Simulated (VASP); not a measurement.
# CdTe (F-43m) in VASP: further runs

One crystal, CdTe, is run at these levels: PBE; tasks: single point.

Everything below comes from runs of VASP 6.6.1. Logs are shortened: lines on timing, memory, paths and dates and some standing lists are left out, and cuts for length are marked.

**What was measured.**

From a printed reference work, data compilation, for a bulk crystal of CdTe at 0 K: band gap 1.607 eV.

How close the calculation comes is told below.

## 1. The crystal as given

It takes space group F-43m (No. 216, cubic). The conventional cell has a = 6.410 Å, b = 6.410 Å, c = 6.410 Å, α = 90.00°, β = 90.00°, γ = 90.00°. Cd (site symmetry -43m) is surrounded by 4 Te at 2.78 Å. Around Te (site symmetry -43m) lie 4 Cd at 2.78 Å.

## 2. Single point, PBE

INCAR

```
SYSTEM = CdTe
PREC = Accurate
ENCUT = 520
EDIFF = 1E-7
ISMEAR = 0
SIGMA = 0.02
LREAL = .False.
LASPH = .True.
NELM = 60
ALGO = Normal
ISIF = 2
LWAVE = .False.
LCHARG = .False.
GGA = PE
```

KPOINTS

```
regular mesh
0
Gamma
  8 8 8
  0 0 0
```

POSCAR

```
CdTe
1.0
    0.0000000000      3.2050000000      3.2050000000
    3.2050000000      0.0000000000      3.2050000000
    3.2050000000      3.2050000000      0.0000000000
Cd Te
1 1
Direct
    0.0000000000      0.0000000000      0.0000000000
    0.2500000000      0.2500000000      0.2500000000
```

Potentials or basis: VASP PAW PBE potentials, release 64 (Cd, Te).

Launch:

```bash
$ cat potpaw_PBE.64/Cd/POTCAR potpaw_PBE.64/Te/POTCAR > POTCAR
$ mpirun -np 1 vasp_std > vasp.out
```

OUTCAR:

```text
SYSTEM = CdTe
   PREC = Accurate
   ENCUT = 520
   EDIFF = 1E-7
   ISMEAR = 0
   LREAL = .False.
   LASPH = .True.
   NELM = 60
   ISIF = 2
   GGA = PE

 ion  position               nearest neighbor table
   1  0.000  0.000  0.000-   2 2.78   2 2.78   2 2.78   2 2.78
   2  0.250  0.250  0.250-   1 2.78   1 2.78   1 2.78   1 2.78

  LATTYP: Found a face centered cubic cell.
 ALAT       =     6.4100000000

  Lattice vectors:

 A1 = (   0.0000000000,   3.2050000000,   3.2050000000)
 A2 = (   3.2050000000,   0.0000000000,   3.2050000000)
 A3 = (   3.2050000000,   3.2050000000,   0.0000000000)

Analysis of symmetry for initial positions (statically):
=====================================================================
 Subroutine PRICEL returns:
 Original cell was already a primitive cell.

 Routine SETGRP: Setting up the symmetry group for a
 face centered cubic supercell.

 Subroutine GETGRP returns: Found 24 space group operations
 (whereof 24 operations were pure point group operations)
 out of a pool of 48 trial point group operations.

The static configuration has the point symmetry T_d .

Analysis of symmetry for dynamics (positions and initial velocities):
=====================================================================
 Subroutine PRICEL returns:
 Original cell was already a primitive cell.

 Routine SETGRP: Setting up the symmetry group for a
 face centered cubic supercell.

 Subroutine GETGRP returns: Found 24 space group operations
 (whereof 24 operations were pure point group operations)
 out of a pool of 48 trial point group operations.

The dynamic configuration has the point symmetry T_d .

 Subroutine INISYM returns: Found 24 space group operations
 (whereof 24 operations are pure point group operations),
 and found     1 'primitive' translations

----------------------------------------------------------------------------------------

                                     Primitive cell

  volume of cell :      65.8437

  direct lattice vectors                    reciprocal lattice vectors
     0.000000000  3.205000000  3.205000000    -0.156006240  0.156006240  0.156006240
     3.205000000  0.000000000  3.205000000     0.156006240 -0.156006240  0.156006240
     3.205000000  3.205000000  0.000000000     0.156006240  0.156006240 -0.156006240

  length of vectors
     4.532554467  4.532554467  4.532554467     0.270210734  0.270210734  0.270210734

  position of ions in fractional coordinates (direct lattice)
     0.000000000  0.000000000  0.000000000
     0.250000000  0.250000000  0.250000000

  ion indices of the primitive-cell ions
   primitive index   ion index
                 1           1
                 2           2

----------------------------------------------------------------------------------------

 KPOINTS: regular mesh

Automatic generation of k-mesh.
 Grid dimensions read from file:
 generate k-points for:    8    8    8

 Generating k-lattice:

  Cartesian coordinates                     Fractional coordinates (reciprocal lattice)
    -0.019500780  0.019500780  0.019500780     0.125000000  0.000000000  0.000000000
     0.019500780 -0.019500780  0.019500780     0.000000000  0.125000000  0.000000000
     0.019500780  0.019500780 -0.019500780     0.000000000  0.000000000  0.125000000

  Length of vectors
     0.033776342  0.033776342  0.033776342

  Shift w.r.t. Gamma in fractional coordinates (k-lattice)
     0.000000000  0.000000000  0.000000000

 Subroutine IBZKPT returns following result:
 ===========================================

 Found     29 irreducible k-points:

 Following reciprocal coordinates:
            Coordinates               Weight
  0.000000  0.000000  0.000000      1.000000
  0.125000  0.000000  0.000000      8.000000
  0.250000  0.000000  0.000000      8.000000
  0.375000  0.000000  0.000000      8.000000
  0.500000  0.000000  0.000000      4.000000
  0.125000  0.125000  0.000000      6.000000
[... 16 lines left out ...]
  0.500000  0.250000  0.125000     48.000000
 -0.375000  0.250000  0.125000     24.000000
 [... further k-points ...]
   k-points           NKPTS =     29   k-points in BZ     NKDIM =     29   number of bands    NBANDS=     13
   number of dos      NEDOS =    301   number of ions     NIONS =      2
   total plane-waves  NPLWV =  46656
   dimension x,y,z NGX =    36 NGY =   36 NGZ =   36
   dimension x,y,z NGXF=    72 NGYF=   72 NGZF=   72
   ions per type =               1   1
   NGX,Y,Z   is equivalent  to a cutoff of  13.20, 13.20, 13.20 a.u.
   NGXF,Y,Z  is equivalent  to a cutoff of  26.41, 26.41, 26.41 a.u.
 SYSTEM =  CdTe
   PREC   = accura    normal or accurate (medium, high low for compatibility)
   ISTART =      0    job   : 0-new  1-cont  2-samecut
   ICHARG =      2    charge: 1-file 2-atom 10-const
   ISPIN  =      1    spin polarized calculation?
   LNONCOLLINEAR =      F non collinear calculations
   LSORBIT =      F    spin-orbit coupling
   LASPH  =      T    aspherical Exc in radial PAW
   ENCUT  =  520.0 eV  38.22 Ry    6.18 a.u.   8.43  8.43  8.43*2*pi/ulx,y,z
   NELM   =     60;   NELMIN=  2; NELMDL= -5     # of ELM steps
   EDIFF  = 0.1E-06   stopping-criterion for ELM
   LREAL  =      F    real-space projection
   EDIFFG = 0.1E-05   stopping-criterion for IOM
   NSW    =      0    number of steps for IOM
   IBRION =     -1    ionic relax: 0-MD 1-quasi-New 2-CG
   NFREE  =      0    steps in history (QN), initial steepest desc. (CG)
   ISIF   =      2    stress and relaxation
   ISYM   =      2    0-nonsym 1-usesym 2-fastsym
   POTIM  = 0.5000    time-step for ionic-motion
   TEBEG  =    0.0;   TEEND  =   0.0 temperature during run
   PSTRESS=    0.0 pullay stress
   NELECT =      18.0000    total number of electrons
   NUPDOWN=      -1.0000    fix difference up-down
   EMIN   =  10.00;   EMAX   =-10.00  energy-range for DOS
   EFERMI =   0.00;   METHOD = LEGACY
   ISMEAR =     0;   SIGMA  =   0.02  broadening in eV -4-tet -1-fermi 0-gaus
   EFERMI_NEDOS =   21; number of points for ismear=-14 and -15
   IALGO  =     38    algorithm
   IMIX   =      4    mixing-type and parameters
     AMIX     =   0.40;   BMIX     =  1.00
     AMIX_MAG =   1.60;   BMIX_MAG =  1.00
  volume/ion in A,a.u.               =      32.92       222.17
  Fermi-wavevector in a.u.,A,eV,Ry     =   1.062497  2.007828 15.359610  1.128899
  Thomas-Fermi vector in A             =   2.197950
   LORBIT       =      0    0 simple, 1 ext, 2 COOP (PROOUT), +10 PAW based schemes
   GGA     = PE    functional components
   LHFCALC =     F    Hartree Fock is set to
   AEXX    =    0.0000 exact exchange contribution
   IVDW    =     0    specifies the selected vdW correction
   LEPSILON=     F    determine dielectric tensor
   LRPA    =     F    only Hartree local field effects (RPA)
 non-spin polarized calculation
 Gauss-broadening in eV      SIGMA  =   0.02
  energy-cutoff  :      520.00
  volume of cell :       65.84
 maximum number of plane-waves:      1807
 NGX is ok and might be reduce to    36
   NGX = 17   NGY = 17   NGZ = 17

 number of electron      17.9999995 magnetization

 Free energy of the ion-electron system (eV)
  ---------------------------------------------------
  ext. energy  EPLUGINS =         0.00000000
  ---------------------------------------------------
  free energy    TOTEN  =        -4.72671762 eV

  energy without entropy =       -4.72671762  energy(sigma->0) =       -4.72671762

 E-fermi :   2.7663     XC(G=0):  -8.7319

 val. band max:        2.6546752824   @ k =   0.0000   0.0000   0.0000
 cond. band min:       3.5280574749   @ k =   0.0000   0.0000   0.0000
 fundamental gap:      0.8733821924
 Fermi energy:         2.7662624998

 k-point     1 :       0.0000    0.0000    0.0000
  band No.  band energies     occupation
      1      -8.7139      2.00000
      2      -5.7522      2.00000
      3      -5.7522      2.00000
      4      -5.7522      2.00000
      5      -5.4663      2.00000
      6      -5.4663      2.00000
      7       2.6547      2.00000
      8       2.6547      2.00000
      9       2.6547      2.00000
     10       3.5281      0.00000
     11       7.2316      0.00000
     12       7.2316      0.00000
     13       7.2316      0.00000

 k-point     2 :       0.1250    0.0000    0.0000
  band No.  band energies     occupation
      1      -8.6510      2.00000
      2      -5.7400      2.00000
      3      -5.7400      2.00000
      4      -5.7051      2.00000
      5      -5.4673      2.00000
      6      -5.4673      2.00000
      7       1.4079      2.00000
      8       2.5071      2.00000
      9       2.5071      2.00000
     10       4.3948      0.00000
     11       7.2399      0.00000
     12       7.4534      0.00000
     13       7.4534      0.00000

 k-point     3 :       0.2500    0.0000    0.0000
  band No.  band energies     occupation
      1      -8.4985      2.00000
      2      -5.7129      2.00000
      3      -5.7129      2.00000
      4      -5.5436      2.00000
      5      -5.4669      2.00000
      6      -5.4669      2.00000
      7      -0.1610      2.00000
      8       2.1966      2.00000
      9       2.1966      2.00000
     10       4.7011      0.00000
     11       7.8015      0.00000
     12       7.8015      0.00000
     13       8.0906      0.00000
[... 305 lines left out ...]
 k-point    23 :       0.5000    0.2500    0.1250
  band No.  band energies     occupation
      1      -8.2691      2.00000
      2      -5.6607      2.00000
      3      -5.6497      2.00000
      4      -5.4981      2.00000
      5      -5.4559      2.00000
      6      -5.1377      2.00000
      7      -1.3583      2.00000
      8       0.5964      2.00000
      9       1.4631      2.00000
     10       5.9854      0.00000
     11       7.2027      0.00000
     12       8.1250      0.00000
     13       9.4450      0.00000

 k-point    24 :      -0.3750    0.2500    0.1250
  band No.  band energies     occupation
      1      -8.2217      2.00000
      2      -5.6554      2.00000
      3      -5.6415      2.00000
      4      -5.4842      2.00000
      5      -5.4607      2.00000
      6      -4.9826      2.00000
      7      -1.7571      2.00000
      8       0.4734      2.00000
      9       1.3055      2.00000
     10       5.9631      0.00000
     11       7.2167      0.00000
     12       8.6850      0.00000
     13       9.9289      0.00000

 [... further k-points ...]
[... 5 lines left out ...]
  --------------------------------------------------------------------------------------
  -------------------------------------------------------------------------------------
  Total        1.8041106      1.8041106      1.8041106      0.0000000      0.0000000     -0.0000000
  in kB       43.8995058     43.8995058     43.8995058      0.0000000      0.0000000     -0.0000000
  external PRESSURE =      43.8995058 kB  Pullay stress =       0.0000000 kB

 VOLUME and BASIS-vectors are now :
 -----------------------------------------------------------------------------
  energy-cutoff  :      520.00
  volume of cell :       65.84
      direct lattice vectors                 reciprocal lattice vectors
     0.000000000  3.205000000  3.205000000    -0.156006240  0.156006240  0.156006240
     3.205000000  0.000000000  3.205000000     0.156006240 -0.156006240  0.156006240
     3.205000000  3.205000000  0.000000000     0.156006240  0.156006240 -0.156006240

 POSITION                                       TOTAL-FORCE (eV/Angst)
 -----------------------------------------------------------------------------------
      0.00000      0.00000      0.00000        -0.000000     -0.000000     -0.000000
      1.60250      1.60250      1.60250         0.000000      0.000000      0.000000
 -----------------------------------------------------------------------------------
    total drift:                               -0.000000     -0.000000     -0.000000

  FREE ENERGIE OF THE ION-ELECTRON SYSTEM (eV)
  ---------------------------------------------------
  free  energy   TOTEN  =        -4.7267176233 eV

  energy  without entropy=       -4.7267176233  energy(sigma->0) =       -4.72671762
```

Run time: 12 s. Hardware: 1 thread of Intel Xeon 6975P-C (Granite Rapids), shared host; peak memory 0.21 GiB.

What came out:

```
Free energy            : -4.7267 eV
Pressure               : 4.4 GPa
Band gap on the k mesh : 0.87 eV, direct
```

Caveat: spin-orbit coupling is left out, which moves the levels of the heavy elements.

## 3. Single point, PBE

INCAR is that of step 2.

KPOINTS

```
regular mesh
0
Gamma
  10 10 10
  0 0 0
```

POSCAR is that of step 2.

Potentials or basis: VASP PAW PBE potentials, release 64 (Cd, Te).

Launch:

```bash
$ cat potpaw_PBE.64/Cd/POTCAR potpaw_PBE.64/Te/POTCAR > POTCAR
$ mpirun -np 1 vasp_std > vasp.out
```

OUTCAR:

```text
SYSTEM = CdTe
   PREC = Accurate
   ENCUT = 520
   EDIFF = 1E-7
   ISMEAR = 0
   LREAL = .False.
   LASPH = .True.
   NELM = 60
   ISIF = 2
   GGA = PE

 ion  position               nearest neighbor table
   1  0.000  0.000  0.000-   2 2.78   2 2.78   2 2.78   2 2.78
   2  0.250  0.250  0.250-   1 2.78   1 2.78   1 2.78   1 2.78

  LATTYP: Found a face centered cubic cell.
 ALAT       =     6.4100000000

  Lattice vectors:

 A1 = (   0.0000000000,   3.2050000000,   3.2050000000)
 A2 = (   3.2050000000,   0.0000000000,   3.2050000000)
 A3 = (   3.2050000000,   3.2050000000,   0.0000000000)

Analysis of symmetry for initial positions (statically):
=====================================================================
 Subroutine PRICEL returns:
 Original cell was already a primitive cell.

 Routine SETGRP: Setting up the symmetry group for a
 face centered cubic supercell.

 Subroutine GETGRP returns: Found 24 space group operations
 (whereof 24 operations were pure point group operations)
 out of a pool of 48 trial point group operations.

The static configuration has the point symmetry T_d .

Analysis of symmetry for dynamics (positions and initial velocities):
[... 170 lines left out ...]
      1      -8.7146      2.00000
      2      -5.7520      2.00000
      3      -5.7520      2.00000
      4      -5.7520      2.00000
      5      -5.4661      2.00000
      6      -5.4661      2.00000
      7       2.6541      2.00000
      8       2.6541      2.00000
      9       2.6541      2.00000
     10       3.5277      0.00000
     11       7.2314      0.00000
     12       7.2314      0.00000
     13       7.2314      0.00000
[... 354 lines left out ...]
  band No.  band energies     occupation
      1      -8.2611      2.00000
      2      -5.6268      2.00000
      3      -5.6161      2.00000
      4      -5.5553      2.00000
      5      -5.4412      2.00000
      6      -5.1942      2.00000
      7      -1.1401      2.00000
      8       0.8487      2.00000
      9       1.0365      2.00000
     10       5.4821      0.00000
     11       5.9967      0.00000
     12       9.4666      0.00000
     13      10.1845      0.00000

 [... further k-points ...]
[... 5 lines left out ...]
  --------------------------------------------------------------------------------------
  -------------------------------------------------------------------------------------
  Total        1.8032641      1.8032641      1.8032641      0.0000000      0.0000000      0.0000000
  in kB       43.8789094     43.8789094     43.8789094      0.0000000      0.0000000      0.0000000
  external PRESSURE =      43.8789094 kB  Pullay stress =       0.0000000 kB

 VOLUME and BASIS-vectors are now :
 -----------------------------------------------------------------------------
  energy-cutoff  :      520.00
  volume of cell :       65.84
      direct lattice vectors                 reciprocal lattice vectors
     0.000000000  3.205000000  3.205000000    -0.156006240  0.156006240  0.156006240
     3.205000000  0.000000000  3.205000000     0.156006240 -0.156006240  0.156006240
     3.205000000  3.205000000  0.000000000     0.156006240  0.156006240 -0.156006240

 POSITION                                       TOTAL-FORCE (eV/Angst)
 -----------------------------------------------------------------------------------
      0.00000      0.00000      0.00000        -0.000000     -0.000000     -0.000000
      1.60250      1.60250      1.60250         0.000000      0.000000      0.000000
 -----------------------------------------------------------------------------------
    total drift:                               -0.000000     -0.000000     -0.000000

  FREE ENERGIE OF THE ION-ELECTRON SYSTEM (eV)
  ---------------------------------------------------
  free  energy   TOTEN  =        -4.7275058654 eV

  energy  without entropy=       -4.7275058654  energy(sigma->0) =       -4.72750587
```

OSZICAR:

```text
N       E                     dE             d eps       ncg     rms          rms(c)
DAV:   1     0.102823429140E+03    0.10282E+03   -0.84607E+03  1230   0.120E+03
DAV:   2    -0.828940207389E+00   -0.10365E+03   -0.99289E+02  1357   0.276E+02
DAV:   3    -0.491491713383E+01   -0.40860E+01   -0.40784E+01  1477   0.581E+01
DAV:   4    -0.495470891058E+01   -0.39792E-01   -0.39787E-01  1711   0.505E+00
DAV:   5    -0.495485470176E+01   -0.14579E-03   -0.14579E-03  1422   0.264E-01    0.603E+00
DAV:   6    -0.474190543940E+01    0.21295E+00   -0.45730E-01  1352   0.927E+00    0.487E+00
DAV:   7    -0.472644004035E+01    0.15465E-01   -0.12557E-01  1397   0.266E+00    0.182E+00
DAV:   8    -0.472709187614E+01   -0.65184E-03   -0.11374E-02  1252   0.150E+00    0.539E-01
DAV:   9    -0.472740368283E+01   -0.31181E-03   -0.95157E-04  1435   0.377E-01    0.132E-01
DAV:  10    -0.472746749056E+01   -0.63808E-04   -0.13068E-04  1307   0.117E-01    0.562E-02
DAV:  11    -0.472750758987E+01   -0.40099E-04   -0.84024E-05  1265   0.721E-02    0.367E-02
DAV:  12    -0.472750615861E+01    0.14313E-05   -0.39246E-06  1476   0.212E-02    0.216E-02
DAV:  13    -0.472750587931E+01    0.27929E-06   -0.62516E-07  1357   0.446E-03    0.126E-02
DAV:  14    -0.472750584784E+01    0.31474E-07   -0.13247E-06  1247   0.905E-03    0.624E-03
DAV:  15    -0.472750586536E+01   -0.17522E-07   -0.74606E-08  1051   0.280E-03
   1 F= -.47275059E+01 E0= -.47275059E+01  d E =-.128215E-16
```

Run time: 18 s. Hardware: 1 thread of Intel Xeon 6975P-C (Granite Rapids), shared host; peak memory 0.22 GiB.

Results:

```yaml
Free_energy: -4.7275 eV
Pressure: 4.4 GPa
Band_gap_on_the_k_mesh: 0.87 eV, direct
```

Caveat: spin-orbit coupling is left out, which moves the levels of the heavy elements.

## 4. Single point, PBE

INCAR is that of step 3.

KPOINTS

```
regular mesh
0
Gamma
  12 12 12
  0 0 0
```

POSCAR is that of step 3.

Launch:

```bash
$ cat potpaw_PBE.64/Cd/POTCAR potpaw_PBE.64/Te/POTCAR > POTCAR
$ mpirun -np 1 vasp_std > vasp.out
```

Wall time 24 s (1 thread of Intel Xeon 6975P-C (Granite Rapids), shared host); peak memory 0.25 GiB.

Results (log left out):

| Quantity | Value |
| --- | --- |
| Free energy | -4.7277 eV |
| Pressure | 4.4 GPa |
| Band gap on the k mesh | 0.87 eV, direct |

Levels at points of the mesh, in eV from the valence-band top:
```csv
k point,band 5,band 6,band 7,band 8,band 9,band 10,band 11,band 12,band 13
"(0.00, 0.00, 0.00)",-8.12,-8.12,0.00,0.00,0.00,0.87,4.58,4.58,4.58
"(0.50, 0.00, 0.00)",-8.11,-7.74,-4.62,-0.83,-0.83,1.85,5.17,5.17,7.10
"(0.50, 0.50, 0.00)",-8.09,-7.59,-4.47,-1.98,-1.98,2.53,2.66,9.03,9.30
```

Caveat: spin-orbit coupling is left out, which moves the levels of the heavy elements.

(Continued in part 2 of 2.)
